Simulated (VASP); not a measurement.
# MgO (Cmcm) in VASP: a series of runs, part 2 of 2

VASP 6.6.1.

## Step 3: Single point, PBE

This run uses another cell than the first one, of 11.86 Å³/atom.

INCAR reads:

```
  PREC = Accurate
  ENCUT = 750
  EDIFF = 1E-6
  ISMEAR = 0
  SIGMA = 0.1
  LREAL = False
  LASPH = True
  NELM = 120
  ALGO = Normal
  ISIF = 2
  LWAVE = False
  LCHARG = False
  GGA = PE
  NBANDS = 24
  GGA_COMPAT = False
```

KPOINTS reads:

```
Automatic mesh
0
Gamma
  6 6 6
```

POSCAR reads:

```
MgO
1.0
    1.4439098247     -5.6363010933      0.0000000000
    1.4439098247      5.6363010933      0.0000000000
    0.0000000000      0.0000000000      2.9154815169
Mg O
2 2
Direct
    0.3444511050      0.6555488950      0.7500000000
    0.6555488950      0.3444511050      0.2500000000
    0.1512867309      0.8487132691      0.7500000000
    0.8487132691      0.1512867309      0.2500000000
```

Potentials or basis: VASP PAW PBE potentials, release 64 (Mg_sv, O).

The run is started by

```
$ cat potpaw_PBE.64/Mg_sv/POTCAR potpaw_PBE.64/O/POTCAR > POTCAR
$ mpirun -np 1 vasp_std > vasp.out
```

OUTCAR:

```text
PREC = Accurate
   ENCUT = 750
   EDIFF = 1E-6
   ISMEAR = 0
   LREAL = False
   LASPH = True
   NELM = 120
   ISIF = 2
   GGA = PE

 ion  position               nearest neighbor table
   1  0.344  0.656  0.750-   4 2.05   4 2.05   4 2.05   4 2.05
   2  0.656  0.344  0.250-   3 2.05   3 2.05   3 2.05   3 2.05
   3  0.151  0.849  0.750-   2 2.05   2 2.05   2 2.05   2 2.05
   4  0.849  0.151  0.250-   1 2.05   1 2.05   1 2.05   1 2.05

  LATTYP: Found a base centered orthorhombic cell.
[... 850 lines left out ...]
  FORCE on cell =-STRESS in cart. coord.  units (eV):
  Direction    XX          YY          ZZ          XY          YZ          ZX
  --------------------------------------------------------------------------------------
  -------------------------------------------------------------------------------------
  Total       -0.0264226     -0.0631537     -0.1255816      0.0000000      0.0000000      0.0000000
  in kB       -0.8920956     -2.1322353     -4.2399631      0.0000000      0.0000000      0.0000000
  external PRESSURE =      -2.4214313 kB  Pullay stress =       0.0000000 kB

 VOLUME and BASIS-vectors are now :
 -----------------------------------------------------------------------------
  energy-cutoff  :      750.00
  volume of cell :       47.45
      direct lattice vectors                 reciprocal lattice vectors
     1.443909825 -5.636301093  0.000000000     0.346282013 -0.088710662  0.000000000
     1.443909825  5.636301093  0.000000000     0.346282013  0.088710662  0.000000000
     0.000000000  0.000000000  2.915481517     0.000000000  0.000000000  0.342996515

 POSITION                                       TOTAL-FORCE (eV/Angst)
 -----------------------------------------------------------------------------------
      1.44391      1.75344      2.18661         0.000000     -0.036432     -0.000000
      1.44391     -1.75344      0.72887         0.000000      0.036432     -0.000000
      1.44391      3.93091      2.18661         0.000000      0.010013      0.000000
      1.44391     -3.93091      0.72887         0.000000     -0.010013      0.000000
 -----------------------------------------------------------------------------------
    total drift:                               -0.000000     -0.000000      0.000000

  FREE ENERGIE OF THE ION-ELECTRON SYSTEM (eV)
  ---------------------------------------------------
  free  energy   TOTEN  =       -22.9324239703 eV

  energy  without entropy=      -22.9324239703  energy(sigma->0) =      -22.93242397
```

OSZICAR:

```text
N       E                     dE             d eps       ncg     rms          rms(c)
DAV:   1     0.403433392344E+03    0.40343E+03   -0.25176E+04  2568   0.196E+03
DAV:   2     0.931265519753E+01   -0.39412E+03   -0.37872E+03  2792   0.550E+02
DAV:   3    -0.240302287616E+02   -0.33343E+02   -0.32710E+02  4144   0.126E+02
DAV:   4    -0.270887221823E+02   -0.30585E+01   -0.30516E+01  2840   0.349E+01
DAV:   5    -0.272257296359E+02   -0.13701E+00   -0.13700E+00  3272   0.508E+00    0.129E+01
DAV:   6    -0.230896926671E+02    0.41360E+01   -0.10405E+01  2992   0.205E+01    0.439E+00
DAV:   7    -0.229846594361E+02    0.10503E+00   -0.50023E-01  3216   0.510E+00    0.258E+00
DAV:   8    -0.229319156740E+02    0.52744E-01   -0.16385E-01  3224   0.362E+00    0.444E-01
DAV:   9    -0.229309919731E+02    0.92370E-03   -0.20915E-02  3056   0.114E+00    0.199E-01
DAV:  10    -0.229323202014E+02   -0.13282E-02   -0.19942E-03  2960   0.443E-01    0.372E-02
DAV:  11    -0.229323719148E+02   -0.51713E-04   -0.19174E-04  3088   0.111E-01    0.241E-02
DAV:  12    -0.229324213606E+02   -0.49446E-04   -0.76575E-05  2768   0.586E-02    0.942E-03
DAV:  13    -0.229324232580E+02   -0.18975E-05   -0.91861E-06  3304   0.246E-02    0.265E-03
DAV:  14    -0.229324239703E+02   -0.71224E-06   -0.18751E-06  2360   0.103E-02
   1 F= -.22932424E+02 E0= -.22932424E+02  d E =-.160225E-11
```

Run time: 66 s. Hardware: 1 thread of Intel Xeon 6975P-C (Granite Rapids), shared host; peak memory 0.3 GiB.

Results:

```yaml
Free_energy: -22.9324 eV
Pressure: -0.2 GPa
Largest_force: 0.036 eV/Å
Band_gap_on_the_k_mesh: 3.01 eV (least direct gap 3.05 eV)
```

Forces on the atoms (eV/Å):
```
Mg   0.000 -0.036  0.000
Mg   0.000  0.036  0.000
O    0.000  0.010  0.000
O    0.000 -0.010  0.000
```

Levels at points of the mesh, in eV from the valence-band top:
| k point | band 12 | band 13 | band 14 | band 15 | band 16 | band 17 | band 18 | band 19 | band 20 | band 21 |
| --- | --- | --- | --- | --- | --- | --- | --- | --- | --- | --- |
| (0.00, 0.00, 0.00) | -0.69 | -0.55 | -0.35 | -0.08 | -0.04 | 3.01 | 8.77 | 9.40 | 10.68 | 13.45 |
| (0.50, 0.00, 0.00) | -3.71 | -1.14 | -0.70 | -0.36 | -0.33 | 5.88 | 8.13 | 9.78 | 11.49 | 12.59 |
| (0.50, 0.50, 0.00) | -1.70 | -0.65 | -0.59 | -0.13 | 0.00 | 4.91 | 6.33 | 10.65 | 11.94 | 12.44 |
| (0.00, 0.00, 0.50) | -3.71 | -1.13 | -1.13 | -0.27 | -0.27 | 7.38 | 7.38 | 9.57 | 9.57 | 13.66 |
| (0.50, 0.00, 0.50) | -3.26 | -2.07 | -2.07 | -0.62 | -0.62 | 8.43 | 8.43 | 10.34 | 10.34 | 12.76 |
| (0.50, 0.50, 0.50) | -3.88 | -0.79 | -0.79 | -0.27 | -0.27 | 6.59 | 6.59 | 10.55 | 10.55 | 13.82 |

A k mesh can miss the band edges.

## Step 4: Relaxation of cell and atoms, PBE

INCAR reads:

```
SYSTEM = MgO
PREC = Accurate
ENCUT = 750
EDIFF = 1E-7
ISMEAR = 0
SIGMA = 0.1
LREAL = .FALSE.
LASPH = .TRUE.
NELM = 120
ALGO = Normal
ISIF = 3
LWAVE = .FALSE.
LCHARG = .FALSE.
GGA = PE
IBRION = 2
NSW = 90
EDIFFG = -0.04
GGA_COMPAT = .FALSE.
NELMIN = 4
```

KPOINTS reads:

```
regular mesh
0
G
  6 6 6
  0 0 0
```

POSCAR reads:

```
MgO
1.0
    1.5430066409     -4.0653551694      0.0000000000
    1.5430066409      4.0653551694      0.0000000000
    0.0000000000      0.0000000000      3.0728952657
Mg O
2 2
Direct
    0.3544000000      0.6456000000      0.7500000000
    0.6456000000      0.3544000000      0.2500000000
    0.0776000000      0.9224000000      0.7500000000
    0.9224000000      0.0776000000      0.2500000000
```

The run is started by

```
$ cat potpaw_PBE.64/Mg_sv/POTCAR potpaw_PBE.64/O/POTCAR > POTCAR
$ mpirun -np 1 vasp_std > vasp.out
```

It took 6.2 min on 1 thread of Intel Xeon 6975P-C (Granite Rapids), shared host; peak memory 0.24 GiB.

The run converged. Its results:

| Item | Value |
| --- | --- |
| Free energy | -22.8461 eV |
| Relaxed volume | 10.84 Å³/atom |
| Relaxed cell | a = 5.329 Å, b = 5.329 Å, c = 2.938 Å, α = 90.00°, β = 90.00°, γ = 148.71° |
| Space group after relaxing (to 0.1 Å) | Cmcm (No. 63) |
| Energy gained by relaxing | 1217.0 meV/atom |
| Ionic steps | 18 |
| Pressure after relaxing | 0.1 GPa |
| Largest force after relaxing | 0.037 eV/Å |
| Band gap on the k mesh | 3.14 eV (least direct gap 3.21 eV) |

Forces on the atoms (eV/Å):
```
Mg   0.000  0.037  0.000
Mg   0.000 -0.037  0.000
O    0.000 -0.035  0.000
O    0.000  0.035  0.000
```

Stress tensor (GPa, compression positive):
```
0.24 0.00 0.00
0.00 0.04 0.00
0.00 0.00 0.08
```

The path:
| step | energy change (eV) | largest force (eV/Å) | pressure (GPa) | volume (Å³) |
| --- | --- | --- | --- | --- |
| 1 | 0.0000 | 8.6433 | 17.38 | 38.55 |
| 2 | -3.8518 | 0.2745 | -12.60 | 44.11 |
| 3 | -3.9306 | 1.0469 | -11.83 | 43.30 |
| 4 | -4.4396 | 0.1445 | 1.02 | 39.07 |
| 5 | -4.4597 | 0.4176 | 4.50 | 38.29 |
| 6 | -4.6368 | 0.5675 | 4.39 | 38.76 |
| 7 | -4.6633 | 0.8450 | 6.04 | 39.04 |
| 8 | -4.7814 | 0.4929 | -0.52 | 41.92 |
| 9 | -4.7863 | 0.4494 | -1.88 | 42.63 |
| 10 | -4.8277 | 0.3232 | 0.93 | 42.16 |
| 11 | -4.8322 | 0.2563 | 2.38 | 41.94 |
| 12 | -4.8575 | 0.0888 | 1.38 | 42.46 |
| 13 | -4.8614 | 0.0509 | 0.97 | 42.76 |
| 14 | -4.8658 | 0.0237 | -0.07 | 43.16 |
| 15 | -4.8660 | 0.0411 | -0.38 | 43.28 |
| 16 | -4.8675 | 0.0441 | 0.11 | 43.25 |
| 17 | -4.8675 | 0.0453 | 0.24 | 43.25 |
| 18 | -4.8681 | 0.0366 | 0.12 | 43.35 |

Final structure:
```
Mg O
1.0
     1.43731   -5.13201    0.00000
     1.43731    5.13201    0.00000
     0.00000    0.00000    2.93814
Mg O
2 2
Direct
  0.35370 0.64630 0.75000
  0.64630 0.35370 0.25000
  0.14218 0.85782 0.75000
  0.85782 0.14218 0.25000
```

Levels at points of the mesh, in eV from the valence-band top:
```csv
k point,band 12,band 13,band 14,band 15,band 16,band 17,band 18,band 19,band 20
"(0.00, 0.00, 0.00)",-0.93,-0.58,-0.19,-0.15,-0.07,3.14,9.20,9.90,10.71
"(0.50, 0.00, 0.00)",-3.75,-1.42,-0.60,-0.56,-0.45,5.80,8.34,9.89,12.32
"(0.50, 0.50, 0.00)",-2.13,-0.80,-0.69,-0.35,-0.02,5.34,6.89,10.51,12.57
"(0.00, 0.00, 0.50)",-3.73,-1.44,-1.44,-0.34,-0.34,7.63,7.63,9.93,9.93
"(0.50, 0.00, 0.50)",-3.39,-2.20,-2.20,-0.73,-0.73,8.02,8.02,10.51,10.51
"(0.50, 0.50, 0.50)",-4.13,-0.76,-0.76,-0.34,-0.34,6.65,6.65,10.87,10.87
```

Caveat: a cell axis changed by over 15 % at a fixed basis, so the end point is rough. A k mesh can miss the band edges.

## Step 5: Summary

```csv
task,cell,cutoff (eV),mended,gap on the mesh (eV),pressure (GPa),relaxed volume (Å³/atom),largest force (eV/Å)
relaxation of cell and atoms,"relaxed from a = 4.348, b = 4.348, c = 3.073 Å, angles 90.0, 90.0, 138.4°, 4 atoms, atomic positions A",600,-,3.22,-0.2,10.19,0.01
single point,"a = 5.818, b = 5.818, c = 2.915 Å, angles 90.0, 90.0, 151.3°, 4 atoms, atomic positions B",750,yes,3.01,-0.2,-,0.04
relaxation of cell and atoms,"relaxed from a = 4.348, b = 4.348, c = 3.073 Å, angles 90.0, 90.0, 138.4°, 4 atoms, atomic positions A",750,yes,3.14,0.1,10.84,0.04
```

Alike in all rows: level PBE; potentials or basis VASP PAW PBE potentials, release 64 (Mg_sv, O); no spin polarisation; k mesh 6 × 6 × 6; smearing gaussian 0.1 eV.

Caveats: the cutoff is under 1.25 times the usual one of these potentials, so pressure, stress and relaxed cells hold a basis-set (Pulay) error (at least some runs); a cell axis changed by over 15 % at a fixed basis, so the end point is rough (at least some runs).

Total energies depend on the potentials used, so only differences within one code and one set of settings carry meaning.

Refining the calculation:

There is a fault in the input of one of the VASP runs behind these results (MgO, PBE, 6×6×6 mesh, Mg_sv; its input isn't in this part, but step 5 uses its results). ENCUT = 600 eV leaves little margin over the default cutoff (ENMAX) of the Mg_sv potential. An incomplete basis shows most in the stress, where it acts as a false pressure (Pulay stress), and so also in a relaxed cell. The usual choice for stresses is about 1.3 times the largest ENMAX.

The run was repeated with this line in the INCAR, and nothing else changed:

```
ENCUT = 650
```

|  | first run | second run |
| --- | --- | --- |
| relaxed volume per atom (Å³) | 10.19 | 10.41 |
| relaxed length of the first cell vector (Å) | 4.994 | 5.126 |
| relaxed length of the third cell vector (Å) | 2.977 | 2.954 |
| gap on the k mesh (eV) | 3.22 | 3.20 |

With the change the relaxed volume per atom grows by 0.22 Å³ (2.2 %). As far as this setting goes, the second run's values are the better ones. But the second run ends far from its input cell, whose plane waves it kept, so it should be relaxed again from there. The other settings and the input cell are as before, and weren't tested.

Both runs used VASP 6.6.1, the later one in a build with local bug fixes that don't change this comparison. The second took 298 s on one core of an Intel Xeon 6975P-C, on a shared host.
